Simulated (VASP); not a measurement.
# Co (P6_3/mmc) in VASP: further runs

The runs below take Co through single point, relaxation of cell and atoms, with BLYP.

All numbers are computed with VASP 6.6.1; they aren't measurements. Logs are shortened: lines on timing, memory, paths and dates and some standing lists are left out, and cuts for length are marked.

## 1. The cell of the first run

Symmetry: P6_3/mmc, No. 194, hexagonal system. Conventional cell: a = 2.485 Å, b = 2.485 Å, c = 8.089 Å, α = 90.00°, β = 90.00°, γ = 120.00°. Co (site symmetry -3m) has 12 Co at 2.48 to 2.49 Å within 3.3 Å. Within 3.3 Å of Co (site symmetry -6m2) lie 12 Co at 2.48 to 2.49 Å.

## 2. Single point, BLYP

Contents of INCAR:

```
SYSTEM = Co
PREC     = Accurate       ! precision mode
ENCUT    = 520            ! plane-wave cutoff, eV
EDIFF    = 1E-6           ! SCF threshold, eV
ISMEAR   = -1             ! smearing method
SIGMA    = 0.1            ! smearing width, eV
LREAL    = .FALSE.        ! projectors in reciprocal space
LASPH    = .TRUE.         ! aspherical terms in the spheres
NELM     = 100            ! most SCF steps
ALGO     = Normal         ! electronic algorithm
ISIF     = 2              ! what is computed and relaxed
LWAVE    = .FALSE.        ! write WAVECAR
LCHARG   = .FALSE.        ! write CHGCAR
GGA      = B5             ! functional
ALDAX    = 1.0          
AGGAX    = 1.0          
AGGAC    = 1.0          
ALDAC    = 0.0          
NBANDS   = 26             ! bands
```

Contents of KPOINTS:

```
regular mesh
0
G
  14 14 4
  0 0 0
```

Contents of POSCAR:

```
Co
1.0
    2.4852508150      0.0000000000      0.0000000000
   -1.2426254075      2.1522903405      0.0000000000
    0.0000000000      0.0000000000      8.0892688101
Co
4
Direct
    1.0000000000      1.0000000000      0.0000000000
    1.0000000000      1.0000000000      0.5000000000
    0.3333333333      0.6666666667      0.2500000000
    0.6666666667      0.3333333333      0.7500000000
```

Potentials or basis: VASP PAW PBE potentials, release 64 (Co).

Launch:

```console
$ cat potpaw_PBE.64/Co/POTCAR > POTCAR
$ mpirun -np 1 vasp_std > vasp.out
```

OUTCAR:

```text
SYSTEM = Co
   PREC = Accurate
   ENCUT = 520
   EDIFF = 1E-6
   ISMEAR = -1
   LREAL = .FALSE.
   LASPH = .TRUE.
   NELM = 100
   ISIF = 2
   GGA = B5

 ion  position               nearest neighbor table
   1  0.000  0.000  0.000-   3 2.48   4 2.48   3 2.48   4 2.48   4 2.48   3 2.48
   2  0.000  0.000  0.500-   3 2.48   4 2.48   3 2.48   4 2.48   4 2.48   3 2.48
   3  0.333  0.667  0.250-   1 2.48   2 2.48   1 2.48   2 2.48   1 2.48   2 2.48
   4  0.667  0.333  0.750-   1 2.48   2 2.48   1 2.48   2 2.48   1 2.48   2 2.48

  LATTYP: Found a hexagonal cell.
 ALAT       =     2.4852508150
 C/A-ratio  =     3.2549104345

  Lattice vectors:

 A1 = (   2.4852508150,   0.0000000000,   0.0000000000)
 A2 = (  -1.2426254075,   2.1522903405,   0.0000000000)
 A3 = (   0.0000000000,   0.0000000000,   8.0892688101)

Analysis of symmetry for initial positions (statically):
=====================================================================
 Subroutine PRICEL returns:
 Original cell was already a primitive cell.

 Routine SETGRP: Setting up the symmetry group for a
 hexagonal supercell.

 Subroutine GETGRP returns: Found 24 space group operations
 (whereof 12 operations were pure point group operations)
 out of a pool of 24 trial point group operations.

The static configuration has the point symmetry D_3d.
 The point group associated with its full space group is D_6h.

Analysis of symmetry for dynamics (positions and initial velocities):
=====================================================================
 Subroutine PRICEL returns:
 Original cell was already a primitive cell.

 Routine SETGRP: Setting up the symmetry group for a
 hexagonal supercell.

 Subroutine GETGRP returns: Found 24 space group operations
 (whereof 12 operations were pure point group operations)
 out of a pool of 24 trial point group operations.

The dynamic configuration has the point symmetry D_3d.
 The point group associated with its full space group is D_6h.

 Subroutine INISYM returns: Found 24 space group operations
 (whereof 12 operations are pure point group operations),
 and found     1 'primitive' translations

----------------------------------------------------------------------------------------

                                     Primitive cell

  volume of cell :      43.2693

  direct lattice vectors                    reciprocal lattice vectors
     2.485250815  0.000000000  0.000000000     0.402373875  0.232310665  0.000000000
    -1.242625408  2.152290341  0.000000000     0.000000000  0.464621330  0.000000000
     0.000000000  0.000000000  8.089268810     0.000000000  0.000000000  0.123620567

  length of vectors
     2.485250815  2.485250815  8.089268810     0.464621330  0.464621330  0.123620567

  position of ions in fractional coordinates (direct lattice)
     0.000000000  0.000000000  0.000000000
     0.000000000  0.000000000  0.500000000
     0.333333333  0.666666667  0.250000000
     0.666666667  0.333333333  0.750000000

  ion indices of the primitive-cell ions
   primitive index   ion index
                 1           1
                 2           2
                 3           3
                 4           4

----------------------------------------------------------------------------------------

 KPOINTS: regular mesh

Automatic generation of k-mesh.
 Grid dimensions read from file:
 generate k-points for:   14   14    4

 Generating k-lattice:

  Cartesian coordinates                     Fractional coordinates (reciprocal lattice)
     0.028740991  0.016593619  0.000000000     0.071428571  0.000000000  0.000000000
     0.000000000  0.033187238  0.000000000     0.000000000  0.071428571  0.000000000
     0.000000000  0.000000000  0.030905142     0.000000000  0.000000000  0.250000000

  Length of vectors
     0.033187238  0.033187238  0.030905142

  Shift w.r.t. Gamma in fractional coordinates (k-lattice)
     0.000000000  0.000000000  0.000000000

 Subroutine IBZKPT returns following result:
 ===========================================

 Found     72 irreducible k-points:

 Following reciprocal coordinates:
            Coordinates               Weight
  0.000000  0.000000  0.000000      1.000000
  0.071429 -0.000000  0.000000      6.000000
  0.142857 -0.000000  0.000000      6.000000
  0.214286  0.000000  0.000000      6.000000
  0.285714 -0.000000  0.000000      6.000000
  0.357143 -0.000000  0.000000      6.000000
[... 16 lines left out ...]
  0.285714  0.285714  0.000000      6.000000
  0.357143  0.285714  0.000000      6.000000
 [... further k-points ...]
   k-points           NKPTS =     72   k-points in BZ     NKDIM =     72   number of bands    NBANDS=     26
   number of dos      NEDOS =    301   number of ions     NIONS =      4
   total plane-waves  NPLWV =  19440
   dimension x,y,z NGX =    18 NGY =   18 NGZ =   60
   dimension x,y,z NGXF=    36 NGYF=   36 NGZF=  120
   ions per type =               4
   NGX,Y,Z   is equivalent  to a cutoff of  12.04, 12.04, 12.33 a.u.
   NGXF,Y,Z  is equivalent  to a cutoff of  24.08, 24.08, 24.66 a.u.
 SYSTEM =  Co
   PREC   = accura    normal or accurate (medium, high low for compatibility)
   ISTART =      0    job   : 0-new  1-cont  2-samecut
   ICHARG =      2    charge: 1-file 2-atom 10-const
   ISPIN  =      1    spin polarized calculation?
   LNONCOLLINEAR =      F non collinear calculations
   LSORBIT =      F    spin-orbit coupling
   LASPH  =      T    aspherical Exc in radial PAW
   ENCUT  =  520.0 eV  38.22 Ry    6.18 a.u.   4.62  4.62 15.04*2*pi/ulx,y,z
   NELM   =    100;   NELMIN=  2; NELMDL= -5     # of ELM steps
   EDIFF  = 0.1E-05   stopping-criterion for ELM
   LREAL  =      F    real-space projection
   EDIFFG = 0.1E-04   stopping-criterion for IOM
   NSW    =      0    number of steps for IOM
   IBRION =     -1    ionic relax: 0-MD 1-quasi-New 2-CG
   NFREE  =      0    steps in history (QN), initial steepest desc. (CG)
   ISIF   =      2    stress and relaxation
   ISYM   =      2    0-nonsym 1-usesym 2-fastsym
   POTIM  = 0.5000    time-step for ionic-motion
   TEBEG  =    0.0;   TEEND  =   0.0 temperature during run
   PSTRESS=    0.0 pullay stress
   NELECT =      36.0000    total number of electrons
   NUPDOWN=      -1.0000    fix difference up-down
   EMIN   =  10.00;   EMAX   =-10.00  energy-range for DOS
   EFERMI =   0.00;   METHOD = LEGACY
   ISMEAR =    -1;   SIGMA  =   0.10  broadening in eV -4-tet -1-fermi 0-gaus
   EFERMI_NEDOS =   21; number of points for ismear=-14 and -15
   IALGO  =     38    algorithm
   IMIX   =      4    mixing-type and parameters
     AMIX     =   0.40;   BMIX     =  1.00
     AMIX_MAG =   1.60;   BMIX_MAG =  1.00
  volume/ion in A,a.u.               =      10.82        73.00
  Fermi-wavevector in a.u.,A,eV,Ry     =   1.539745  2.909697 32.256904  2.370816
  Thomas-Fermi vector in A             =   2.645930
   LORBIT       =      0    0 simple, 1 ext, 2 COOP (PROOUT), +10 PAW based schemes
   GGA     = B5    functional components
   LHFCALC =     F    Hartree Fock is set to
   AEXX    =    0.0000 exact exchange contribution
   IVDW    =     0    specifies the selected vdW correction
   LEPSILON=     F    determine dielectric tensor
   LRPA    =     F    only Hartree local field effects (RPA)
 non-spin polarized calculation
  energy-cutoff  :      520.00
  volume of cell :       43.27
 maximum number of plane-waves:      1184
   NGX =  9   NGY =  9   NGZ = 31

 number of electron      36.0000016 magnetization

 Free energy of the ion-electron system (eV)
  ---------------------------------------------------
  ext. energy  EPLUGINS =         0.00000000
  ---------------------------------------------------
  free energy    TOTEN  =       -23.55748226 eV

  energy without entropy =      -23.21127522  energy(sigma->0) =      -23.38437874

 E-fermi :  10.6413     XC(G=0): -12.8356

 val. band max:       10.6361372866   @ k =   0.2143   0.1429   0.2500
 cond. band min:      10.6452786956   @ k =   0.1429   0.0714   0.0000
 fundamental gap:      0.0091414090
 Fermi energy:        10.6412697156

 k-point     1 :       0.0000    0.0000    0.0000
  band No.  band energies     occupation
      1       2.0135      2.00000
      2       4.2704      2.00000
      3       4.2725      2.00000
      4       6.1016      2.00000
      5       8.4600      2.00000
      6       8.4697      2.00000
[... 18 lines left out ...]
     25      17.5428      0.00000
     26      26.0074      0.00000

 k-point     2 :       0.0714   -0.0000    0.0000
  band No.  band energies     occupation
      1       2.1944      2.00000
      2       4.4274      2.00000
      3       4.4296      2.00000
      4       6.2214      2.00000
      5       8.3393      2.00000
      6       8.4079      2.00000
[... 18 lines left out ...]
     25      17.5660      0.00000
     26      26.1316      0.00000

 k-point     3 :       0.1429   -0.0000    0.0000
  band No.  band energies     occupation
      1       2.7240      2.00000
      2       4.8683      2.00000
      3       4.8711      2.00000
      4       6.5434      2.00000
      5       8.1019      2.00000
      6       8.2582      2.00000
[... 18 lines left out ...]
     25      17.6487      0.00000
     26      26.4881      0.00000

 k-point     4 :       0.2143    0.0000    0.0000
  band No.  band energies     occupation
      1       3.5563      2.00000
      2       5.4794      2.00000
      3       5.4830      2.00000
      4       6.9249      2.00000
      5       7.8938      2.00000
      6       8.0080      2.00000
[... 18 lines left out ...]
     25      17.8210      0.00000
     26      25.2694      0.00000
[... 496 lines left out ...]
      1       6.7904      2.00000
      2       6.8112      2.00000
      3       7.1841      2.00000
      4       7.4298      2.00000
      5       7.4869      2.00000
      6       7.5745      2.00000
[... 18 lines left out ...]
     25      18.8771      0.00000
     26      18.9761      0.00000

 k-point    23 :       0.2857    0.2857    0.0000
  band No.  band energies     occupation
      1       7.1247      2.00000
      2       7.1381      2.00000
      3       7.2080      2.00000
      4       7.2495      2.00000
      5       7.4805      2.00000
      6       7.5411      2.00000
[... 18 lines left out ...]
     25      17.9982      0.00000
     26      19.5981      0.00000

 k-point    24 :       0.3571    0.2857    0.0000
  band No.  band energies     occupation
      1       7.1434      2.00000
      2       7.2244      2.00000
      3       7.4091      2.00000
      4       7.4332      2.00000
      5       7.5666      2.00000
      6       7.5986      2.00000
[... 18 lines left out ...]
     25      17.6483      0.00000
     26      18.4074      0.00000

 [... further k-points ...]
[... 5 lines left out ...]
  --------------------------------------------------------------------------------------
  -------------------------------------------------------------------------------------
  Total       -0.0663990     -0.0663990     -0.0698333      0.0000000      0.0000000      0.0000000
  in kB       -2.4586210     -2.4586210     -2.5857880      0.0000000      0.0000000      0.0000000
  external PRESSURE =      -2.5010100 kB  Pullay stress =       0.0000000 kB

 VOLUME and BASIS-vectors are now :
 -----------------------------------------------------------------------------
  energy-cutoff  :      520.00
  volume of cell :       43.27
      direct lattice vectors                 reciprocal lattice vectors
     2.485250815  0.000000000  0.000000000     0.402373875  0.232310665  0.000000000
    -1.242625408  2.152290341  0.000000000     0.000000000  0.464621330  0.000000000
     0.000000000  0.000000000  8.089268810     0.000000000  0.000000000  0.123620567

 POSITION                                       TOTAL-FORCE (eV/Angst)
 -----------------------------------------------------------------------------------
      0.00000      0.00000      0.00000         0.000000      0.000000      0.000000
      0.00000      0.00000      4.04463         0.000000      0.000000      0.000000
     -0.00000      1.43486      2.02232        -0.000000     -0.000000      0.000000
      1.24263      0.71743      6.06695         0.000000      0.000000      0.000000
 -----------------------------------------------------------------------------------
    total drift:                                0.000000     -0.000000      0.000000

  FREE ENERGIE OF THE ION-ELECTRON SYSTEM (eV)
  ---------------------------------------------------
  free  energy   TOTEN  =       -23.5574822590 eV

  energy  without entropy=      -23.2112752230  energy(sigma->0) =      -23.38437874
```

Wall time 68 s (1 thread of Intel Xeon 6975P-C, shared host); peak memory 0.19 GiB.

What came out:

```
Free energy            : -23.5575 eV
Pressure               : -0.3 GPa
Band gap on the k mesh : zero (band 18 reaches 11.09 eV, above the bottom of band 19 at 9.98 eV)
```

Caveat: the PAW data sets were made with another functional, which shifts forces and pressure a little; the run has no spin polarisation. Spin polarisation is off, so any magnetic state and its effect on volume and gap are missing.

(Continued in part 2 of 2.)

The «fundamental gap» in VASP's log is the distance between the sampled levels on either side of the Fermi energy, which even a metal has on a finite mesh.
